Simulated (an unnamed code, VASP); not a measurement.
**Ta2C in two plane-wave programs**

Aim: how closely do two programs agree when they are given the same cell, functional and k mesh? Of the first pair: The structure shown is the start of the unnamed-code relaxation below; VASP solves that cell, so the two are compared at the walk's first step.

Program: the unnamed code. Level of theory: plane waves, with VASP 6.6.1 beside it; LDA. Results are calculated unless marked as measured.

## (1) The starting structure

The cell holds 3 atoms: 1 C and 2 Ta. Its edges and angles: a = 3.100 Å, b = 3.100 Å, c = 28.600 Å, α = 90.0°, β = 90.0°, γ = 120.0°. Vacuum lies along c. The height across the vacuum is the one that the program set for its solve, not the one typed.

## (2) the unnamed code: relaxation, LDA

The unnamed code runs on its default PAW (the set named soft_2) files.

The two programs are compared at the cell with which this relaxation starts, whose forces are those of its first step.

Contents of input.yaml:

```yaml
crystal:
  lattice:
    - [3.1, 0.0, 0.0]
    - [-1.55, 2.68468, 0.0]
    - [0.0, 0.0, 20.0]
  atoms:
    - { symbol: C, position: [0.0, 0.0, 0.5] }
    - { symbol: Ta, position: [0.333333, 0.666667, 0.56] }
    - { symbol: Ta, position: [0.666667, 0.333333, 0.44] }
  periodic: [true, true, false]
kpoints:
  mp_grid: { grid: [9, 9, 1] }
hamiltonian:
  xc: lda
scf:
  occupations: { method: gaussian, width: 0.1 }
output:
  forces: true
  stress: true
  eigenvalues: true
relax:
  adjacent_minimum: "off"
  f_tol: 0.05
  max_steps: 80
  cell: { stress_2d_tol: 0.02 }
```

Started as:

```console
> dft run input.yaml --threads 8 --pin off --max-ram 14336MiB --backend cpu --events-out ev --progress --plain --runs-dir out
```

Numbers of over 12 decimals in the logs are rounded to 6 here.

The log of the run:

```text
Warning: crystal.periodic: the lattice vector that does not repeat stood 0.000° off the slab's normal, 20.000 Å along it as the deck builds it. The run solves the slab on a vector along the normal, 28.600 Å long, with every atom where it was (on the deck's vector they left 17.60 Å outside them, and the widest stretch free of ions among them is 1.20 Å). A fractional position that the run reports is one of the run's ce [...]
Warning: the atoms were moved onto the symmetric positions of the space group found under crystal.symmetry.tolerance 1.0e-5 (fractional; no operation is sought that the atoms, as they stand in a round, miss by more than twice it, and no atom is moved by as much as it), and the run uses the moved positions. Before a round's move an operation carried an atom to 3.10e-6 Å from where it should land, the largest such dist [...]
[...]
Initial wavefunctions: pseudopotential atomic-orbital guess (no wavefunctions were taken with the density)
iter 1 solved again at ethr=2.35e-7 eV; its pass at ethr=3.10e-3 eV (dr2=7.06e-5 eV) is discarded
SCF iter   1: F=—  HF=-19607.042801 eV  |F-HF|=—  |Δ(HF+E_count)|=         —  Δρ=5.64e-5  dr2=1.26e-6  ethr=2.35e-7  ⟨swp⟩=7.8  Hψ=3105  notcnv=0
preconditioner: auto → LDOS  [metal: Δε(μ)=0.060 eV  Ē_g=6.496 eV  σ=0.100 eV  W_gap=0.31  n_scr=16 (ndim 8)  ℏωp=9.2 eV  f_vac=0.743  D(μ)=3.17/eV (n_scr^D=14)  β→1.0]
SCF iter   2: F=—  HF=-19607.042915 eV  |F-HF|=—  |Δ(HF+E_count)|=   1.14e-4  Δρ=1.38e-5  dr2=5.68e-7  ethr=4.19e-9  ⟨swp⟩=4.0  Hψ=528  notcnv=0
SCF iter   3: F=—  HF=-19607.042915 eV  |F-HF|=—  |Δ(HF+E_count)|=   5.41e-8  Δρ=4.82e-6  dr2=7.20e-8  ethr=1.89e-9  ⟨swp⟩=3.2  Hψ=407  notcnv=0
SCF iter   4: F=—  HF=-19607.042915 eV  |F-HF|=—  |Δ(HF+E_count)|=   4.79e-9  Δρ=1.06e-6  dr2=3.09e-9  ethr=2.40e-10  ⟨swp⟩=3.7  Hψ=466  notcnv=0
SCF iter   5: F=—  HF=-19607.042915 eV  |F-HF|=—  |Δ(HF+E_count)|=  6.91e-10  Δρ=2.52e-7  dr2=3.80e-10  ethr=1.03e-11  ⟨swp⟩=3.5  Hψ=467  notcnv=0
SCF iter   6: F=—  HF=-19607.042915 eV  |F-HF|=—  |Δ(HF+E_count)|=  1.06e-10  Δρ=8.92e-8  dr2=3.22e-11  ethr=1.27e-12  ⟨swp⟩=3.5  Hψ=480  notcnv=0
SCF iter   7: F=-19607.042915 eV  HF=-19607.042915 eV  |F-HF|=7.28e-12  |Δ(HF+E_count)|=  1.09e-11  Δρ=1.28e-8  dr2=4.51e-13  ethr=1.00e-12  ⟨swp⟩=14.6  Hψ=2118  notcnv=0
SCF 5 converged in 7 iterations: F = -19607.042915 eV  dr2 = 4.51e-13
relax step   5: F+E_penalty+E_count = -19607.04291502 eV  Δ(F+E_penalty+E_count) = +1.739e-3 eV  max|allowed force component| = 1.577e-3 eV/Å  Δτ_max = 0.0000 Å  P = -0.053 N/m  Ω = 228.775 Å³  fix = [c, alpha, beta]  reactions: c -0.000 N/m  stress off target by 5.27e-2 N/m on what of the cell is left free  SCF on the basis re-selected at this cell (its energy is not comparable with the rows above)  (7 SCF iters)
[...]
relax step   6: F+E_penalty+E_count = -19607.04293511 eV  Δ(F+E_penalty+E_count) = -2.009e-5 eV  max|allowed force component| = 7.220e-4 eV/Å  Δτ_max = 0.0001 Å  P = +0.002 N/m  Ω = 228.705 Å³  energy of the carried Pulay correction = +1.628e-5 eV  fix = [c, alpha, beta]  reactions: c +0.000 N/m  (4 SCF iters, dr2 threshold 4.52e-9 eV, accepted)
[...]
relax step   7: F+E_penalty+E_count = -19607.04291313 eV  Δ(F+E_penalty+E_count) = +2.198e-5 eV  max|allowed force component| = 7.239e-4 eV/Å  Δτ_max = 0.0000 Å  P = +0.002 N/m  Ω = 228.705 Å³  fix = [c, alpha, beta]  reactions: c +0.000 N/m  stress off target by 1.84e-3 N/m on what of the cell is left free  SCF on the basis re-selected at this cell (its energy is not comparable with the rows above)  (6 SCF iters)
basis re-selected at this cell: Δ(F+E_penalty+E_count) = +2.198e-5 eV, ΔP = -0.000 N/m vs the last step (what re-selecting the basis moved, of the pressure what is left beyond the Pulay correction that the steps carried, after the strain that the cell walked since its last selection, with what the two solves' SCF thresholds leave and, on support functions, any second-order correction that the steps lacked; it is no m [...]
SCF converged after 6 iterations
Free energy (F): -19607.042913 eV
Harris-Foulkes:  -19607.042913 eV  (|F-HF|=5.46e-11)
Internal energy: -19607.027075 eV  (E = F + TS)
E sigma→0 (E₀):  -19607.034994 eV
Entropy (-TS):   -0.015839 eV (-5.280 meV/atom)
Fermi energy:    -4.983286 eV
--- Per-component energies (eV) ---
  E_band       = -901.579710
  E_kinetic    = 824.527646
  E_local      = -59772.197921  (includes V_loc(G=0)·N_el)
  E_nonlocal   = 69.066167
  E_hartree    = 29344.338184
  E_xc         = -481.421231
  E_vxc        = -467.460843  (∫ρ·V_xc dr)
  E_paw        = -16389.908823  (= ΣΔE_a)
  E_vpaw       = -244.191399  (= ΣTr[D̂ρ^β])
  E_aug_tail   = 0.000270  (compensation charges beyond the density's cutoff)
  E_ewald      = 26797.987996
  E_core_change = 0.580638  (= ΣΔE_core)
  E_smearing   = -0.015839  (= −TS)
  E_closure    = -0.000000  (closes the sum)
  Σ components = -19607.042913   (vs F -19607.042913, Δ=0.00e0)
--- Forces (eV/Å), atoms counted from 1 ---
  atom   1  C      0.00000000     0.00000000     0.00000000
  atom   2  Ta     0.00000000     0.00000000     0.00072389
  atom   3  Ta    -0.00000000    -0.00000000    -0.00072389
  max |Σ_I F_I| component: 2.17e-19 eV/Å
--- 2D stress c σ (N/m, compression-positive) ---
        0.001836       0.000000      -0.000000
        0.000000       0.001836       0.000000
       -0.000000       0.000000       0.000000
  P = ½ c Tr σ = 0.0018 N/m
--- Band table (eV; the first three rows and the last of 12) ---
  k-point 0: bands = ["-73.0555", "-73.0021", "-40.1497", "-39.5051", "-39.2203", "-39.2203", "-39.1484", "-39.1484", "-18.0782", "-12.6069", "-9.3853", "-9.3853", "-6.7253", "-5.8829", "-5.6939", "-5.1522", "-5.1522", "-3.1581", "-3.1581"]
  k-point 1: bands = ["-73.0484", "-72.9978", "-40.1269", "-39.5189", "-39.3018", "-39.2498", "-39.2267", "-39.1593", "-17.8756", "-12.2189", "-9.9026", "-9.3203", "-6.6019", "-6.1886", "-5.5841", "-5.3395", "-4.8395", "-3.6033", "-3.3006"]
  k-point 2: bands = ["-73.0299", "-72.9873", "-40.0717", "-39.6226", "-39.4412", "-39.4098", "-39.3181", "-39.1925", "-17.3996", "-11.4220", "-10.6318", "-9.2440", "-7.1337", "-6.4794", "-5.9778", "-4.5559", "-4.0452", "-3.6061", "-2.9088"]
  k-point 11: bands = ["-72.9737", "-72.9737", "-39.8711", "-39.8711", "-39.8418", "-39.6013", "-39.4884", "-39.4884", "-16.4448", "-10.9850", "-10.9850", "-9.3515", "-6.0586", "-5.9110", "-5.9110", "-4.5073", "-2.4952", "-2.4952", "-1.4158"]
--- Relaxed structure (5 steps of the walk, 5 accepted, 2 SCFs on fresh bases) ---
  F+E_penalty+E_count = -19607.04291313 eV   max|allowed force component| = 7.239e-4 eV/Å   (the final SCF, on the basis selected at the relaxed cell)
  cell:  # Å, volume = 228.7054 Å³
    - [3.038714, 0.0, 0]
    - [-1.519357, 2.631604, 0]
    - [0, 0, 28.6]
  atoms:
    - { symbol: C, position: [0, 0, 0.349650] }
    - { symbol: Ta, position: [0.333333, 0.666667, 0.391517] }
    - { symbol: Ta, position: [0.666667, 0.333333, 0.307784] }
```

Wall time 4.3 s (8 threads of Arm Neoverse V2, shared host).

## (3) VASP: single point, LDA, start cell, pair 1

The same cell, functional (in two slightly different forms), mesh and smearing now go to VASP, with its own data sets.

Lines of VASP's logs that name or quote its potential files are left out.

Contents of INCAR:

```
SYSTEM = Ta2C
PREC = Accurate
ENCUT = 520
EDIFF = 1E-06
NELM = 120
ISMEAR = 0
SIGMA = 0.1
LREAL = .FALSE.
ALGO = Normal
GGA = PW92
NBANDS = 19
LASPH = .TRUE.
LORBIT = 11
LWAVE = .FALSE.
LCHARG = .FALSE.
ISIF = 2
LDIPOL = .TRUE.
IDIPOL = 3
DIPOL = 0.5 0.5 0.35
LVHAR = .TRUE.
GGA_COMPAT = .FALSE.
NELMDL = -8
KPAR = 2
```

Contents of POSCAR:

```
Ta2C
1.0
    3.1000010000      0.0000000000      0.0000000000
   -1.5500000000      2.6846790000      0.0000000000
    0.0000000000      0.0000000000     28.6000000000
C Ta
1 2
Direct
    0.0000000000      0.0000000000      0.3496503497
    0.3333333333      0.6666666667      0.3916083916
    0.6666666667      0.3333333333      0.3076923078
```

Contents of KPOINTS:

```
Automatic mesh
0
Gamma
9 9 1
0 0 0
```

PAW data sets: C and Ta_pv (LDA family, release 64).

Started as:

```console
> mpirun -np 2 vasp_std
```

The log of the run:

```text
[banner, memory and clock lines left out]
running    2 mpi-ranks, on    1 nodes
 distrk:  each k-point on    1 cores,    2 groups
 distr:  one band on    1 cores,    1 groups

 POSCAR found type information on POSCAR C Ta
 POSCAR found :  2 types and       3 ions
|                                                                             |
|               ----> ADVICE to this user running VASP <----                  |
|                                                                             |
|     You enforced a specific xc type in the INCAR file but a different       |
|     [... a line on the potential file left out ...]
|     I HOPE YOU KNOW WHAT YOU ARE DOING!                                     |
|                                                                             |

 LDA part: xc-table for (Slater(with rela. corr.)+PW92), standard interpolation
 POSCAR, INCAR and KPOINTS ok, starting setup
 FFT: planning ... GRIDC
 FFT: planning ... GRID_SOFT
 FFT: planning ... GRID
 WAVECAR not read
 entering main loop
       N       E                     dE             d eps       ncg     rms          rms(c)
DAV:   1     0.156933813218E+03    0.15693E+03   -0.13504E+04   584   0.105E+03
DAV:   2    -0.271333600185E+02   -0.18407E+03   -0.18167E+03   640   0.247E+02
DAV:   3    -0.396776956320E+02   -0.12544E+02   -0.12378E+02   637   0.579E+01
DAV:   4    -0.399877451841E+02   -0.31005E+00   -0.30273E+00   653   0.800E+00
DAV:   5    -0.399911115016E+02   -0.33663E-02   -0.33564E-02   632   0.856E-01
DAV:   6    -0.399911789849E+02   -0.67483E-04   -0.67460E-04   653   0.123E-01
DAV:   7    -0.399911813326E+02   -0.23476E-05   -0.23480E-05   608   0.214E-02
DAV:   8    -0.399911814676E+02   -0.13500E-06   -0.13445E-06   594   0.457E-03    0.270E+01
DAV:   9    -0.348059433226E+02    0.51852E+01   -0.33106E+01   559   0.304E+01    0.104E+01
DAV:  10    -0.345644829299E+02    0.24146E+00   -0.18315E+00   528   0.793E+00    0.395E+00
DAV:  11    -0.345193246682E+02    0.45158E-01   -0.16261E-01   548   0.249E+00    0.360E-01
DAV:  12    -0.345156766456E+02    0.36480E-02   -0.23358E-02   615   0.756E-01    0.188E-01
DAV:  13    -0.345151929493E+02    0.48370E-03   -0.42818E-03   604   0.453E-01    0.702E-02
DAV:  14    -0.345152336591E+02   -0.40710E-04   -0.49945E-04   562   0.134E-01    0.333E-02
[...]
DAV:  18    -0.345163164439E+02   -0.97191E-04   -0.11215E-05   514   0.161E-02    0.646E-03
DAV:  19    -0.345163878838E+02   -0.71440E-04   -0.56189E-06   422   0.953E-03    0.159E-03
DAV:  20    -0.345164294337E+02   -0.41550E-04   -0.21687E-06   433   0.392E-03    0.209E-03
DAV:  21    -0.345164418762E+02   -0.12442E-04   -0.11949E-06   428   0.361E-03    0.579E-04
DAV:  22    -0.345164538276E+02   -0.11951E-04   -0.57055E-07   384   0.194E-03    0.464E-04
DAV:  23    -0.345164572326E+02   -0.34050E-05   -0.10126E-07   329   0.886E-04    0.238E-04
DAV:  24    -0.345164591414E+02   -0.19087E-05   -0.56516E-08   293   0.618E-04    0.109E-04
DAV:  25    -0.345164598073E+02   -0.66591E-06   -0.19540E-08   296   0.472E-04
   1 F= -.34516460E+02 E0= -.34508535E+02  d E =-.158495E-01
```

From OUTCAR (step 3):

```text
ion  position               nearest neighbor table
   1  0.000  0.000  0.350-   2 2.15   3 2.15   3 2.15   2 2.15   3 2.15   2 2.15
   2  0.333  0.667  0.392-   1 2.15   1 2.15   1 2.15   3 2.99   3 2.99   3 2.99
   3  0.667  0.333  0.308-   1 2.15   1 2.15   1 2.15   2 2.99   2 2.99   2 2.99

  LATTYP: Found a hexagonal cell.
 ALAT       =     3.1000010000
 C/A-ratio  =     9.2258034755

 Subroutine GETGRP returns: Found 12 space group operations
 (whereof  6 operations were pure point group operations)

The static configuration has the point symmetry C_3v.
 The point group associated with its full space group is D_3d.

 Found     12 irreducible k-points:

   k-points           NKPTS =     12   k-points in BZ     NKDIM =     12   number of bands    NBANDS=     19

   dimension x,y,z NGX =    24 NGY =   24 NGZ =  216
   dimension x,y,z NGXF=    48 NGYF=   48 NGZF=  432

   ENCUT  =  520.0 eV  38.22 Ry    6.18 a.u.   5.76  5.76 53.18*2*pi/ulx,y,z

   NELECT =      26.0000    total number of electrons

 k-points in reciprocal lattice and weights: Automatic mesh
   0.00000000  0.00000000  0.00000000       0.012
   0.11111111  0.00000000  0.00000000       0.074
   0.22222222 -0.00000000  0.00000000       0.074
   0.33333333  0.00000000  0.00000000       0.074
   0.44444444 -0.00000000  0.00000000       0.074
   0.11111111  0.11111111  0.00000000       0.074
   0.22222222  0.11111111  0.00000000       0.148
   0.33333333  0.11111111  0.00000000       0.148
   0.44444444  0.11111111  0.00000000       0.074
   0.22222222  0.22222222  0.00000000       0.074
   0.33333333  0.22222222  0.00000000       0.148
   0.33333333  0.33333333  0.00000000       0.025

 dipolmoment           0.000000      0.000000      0.000000 electrons x Angstroem

 average (electrostatic) potential at core
       1 -62.2150       2 -46.2844       3 -46.2844

 E-fermi :  -2.8782

 k-point     1 :       0.0000    0.0000    0.0000
  band No.  band energies     occupation
    ...
     11      -4.4239      2.00000
     12      -3.6695      2.00000
     13      -3.4568      2.00000
     14      -3.0276      1.96536
     15      -3.0276      1.96536
     16      -1.1566      0.00000
     17      -1.1566      0.00000
     18       0.0178      0.00000
     19       0.0208      0.00000

 k-point     2 :       0.1111    0.0000    0.0000
  band No.  band energies     occupation
    ...
     10      -7.0803      2.00000
     11      -4.2883      2.00000
     12      -3.9903      2.00000
     13      -3.3748      2.00000
     14      -3.1351      1.99972
     15      -2.7467      0.06288
     16      -1.5448      0.00000
     17      -1.2617      0.00000
     18       0.0518      0.00000
     19       0.3217      0.00000

 k-point     3 :       0.2222   -0.0000    0.0000
  band No.  band energies     occupation
    ...
      9      -8.3207      2.00000
     10      -7.0083      2.00000
     11      -4.8376      2.00000
     12      -4.2377      2.00000
     13      -3.7429      2.00000
     14      -2.3871      0.00000
     15      -2.0295      0.00000
     16      -1.5147      0.00000
     17      -0.8781      0.00000
     18       0.2471      0.00000
    ...

  Total       -3.4903975     -3.4903959     -1.3662328     -0.0000007      0.0000000      0.0000000
  in kB      -23.4944477    -23.4944369     -9.1963407     -0.0000044      0.0000000      0.0000000
  external PRESSURE =     -18.7284085 kB  Pullay stress =       0.0000000 kB

  energy-cutoff  :      520.00
  volume of cell :      238.02
      direct lattice vectors                 reciprocal lattice vectors
     3.100001000  0.000000000  0.000000000     0.322580541  0.186241945  0.000000000
    -1.550000000  2.684679000  0.000000000     0.000000000  0.372484010  0.000000000
     0.000000000  0.000000000 28.600000000     0.000000000  0.000000000  0.034965035

 POSITION                                       TOTAL-FORCE (eV/Angst)
 -----------------------------------------------------------------------------------
      0.00000      0.00000     10.00000         0.000000     -0.000000     -0.000000
      0.00000      1.78979     11.20000         0.000000      0.000000     -0.563164
      1.55000      0.89489      8.80000        -0.000000      0.000000      0.563164
 -----------------------------------------------------------------------------------
    total drift:                               -0.000000      0.000000      0.000002

  FREE ENERGIE OF THE ION-ELECTRON SYSTEM (eV)
  ---------------------------------------------------
  free  energy   TOTEN  =       -34.5164598073 eV

  energy  without entropy=      -34.5006103106  energy(sigma->0) =      -34.50853506

 vacuum level on the upper side and lower side of the slab         2.110         2.110

 total charge
# of ion       s       p       d       tot
------------------------------------------
    1        0.875   1.593   0.000   2.468
    2        0.327   6.202   2.381   8.909
    3        0.327   6.202   2.381   8.909
--------------------------------------------------
tot          1.528  13.996   4.761  20.286

[... 3 further parts left out ...]
```

The run ends at a pressure of -1.87 GPa, with forces up to 0.56 eV/Å.

## (4) Comparison

Known differences besides the potentials themselves: the unnamed code cuts the interaction across the vacuum, VASP repeats the sheet with a dipole correction (LDIPOL); the data sets hold 30 valence electrons in the unnamed code (on its default PAW (the set named soft_2) files) and 26 in VASP; VASP's log shows a relativistic correction to its local exchange, the unnamed code's none; the unnamed code takes its cutoff from its data sets, VASP runs at 520 eV. Total energies have different zeros and are not compared.

Forces (eV/Å; atoms numbered as in POSCAR):

```
atom       unnamed x, y, z          VASP x, y, z
  C1   0.000, 0.000, 0.000   0.000, 0.000, 0.000
 Ta2  0.000, 0.000, -0.623  0.000, 0.000, -0.563
 Ta3   0.000, 0.000, 0.623   0.000, 0.000, 0.563
```

The forces differ by 28 meV/Å r.m.s., which is 10.6 % of the r.m.s. force of 0.265 eV/Å (both taken over all components). Where the cell holds vacuum, a pressure given here is an average over it and none of the material.

## (5) Other set-ups

Further runs change the set-up of one program: the unnamed code's method, potentials or start, or VASP's data sets, cutoff or form of LDA. The table gives that difference for each run.

```
                                   run  r.m.s. force difference (meV/Å)
                              as above                               28
VASP with the data sets C and Ta_sv_GW                               19
```

## (6) the unnamed code: relaxation, LDA

This run makes the geometry at which the two programs are then compared.

The structure compared here is the end of the unnamed-code relaxation.

This is the run of step 2 again, met here at its other cell.

(Continued in part 2 of 2.)

[Lines on the potential files, build, host, timing and source positions are cut from VASP's logs without a mark.]

[Logs are printed without paths, hosts, clocks, repeated set-up lines and the standing remarks that a program may print on its own settings, such as how far it seeks lower states.]

[Hosts, paths, dates, database ids (printed as entryN), source tags and the programs' standing remarks are cut or masked in the printed files.]
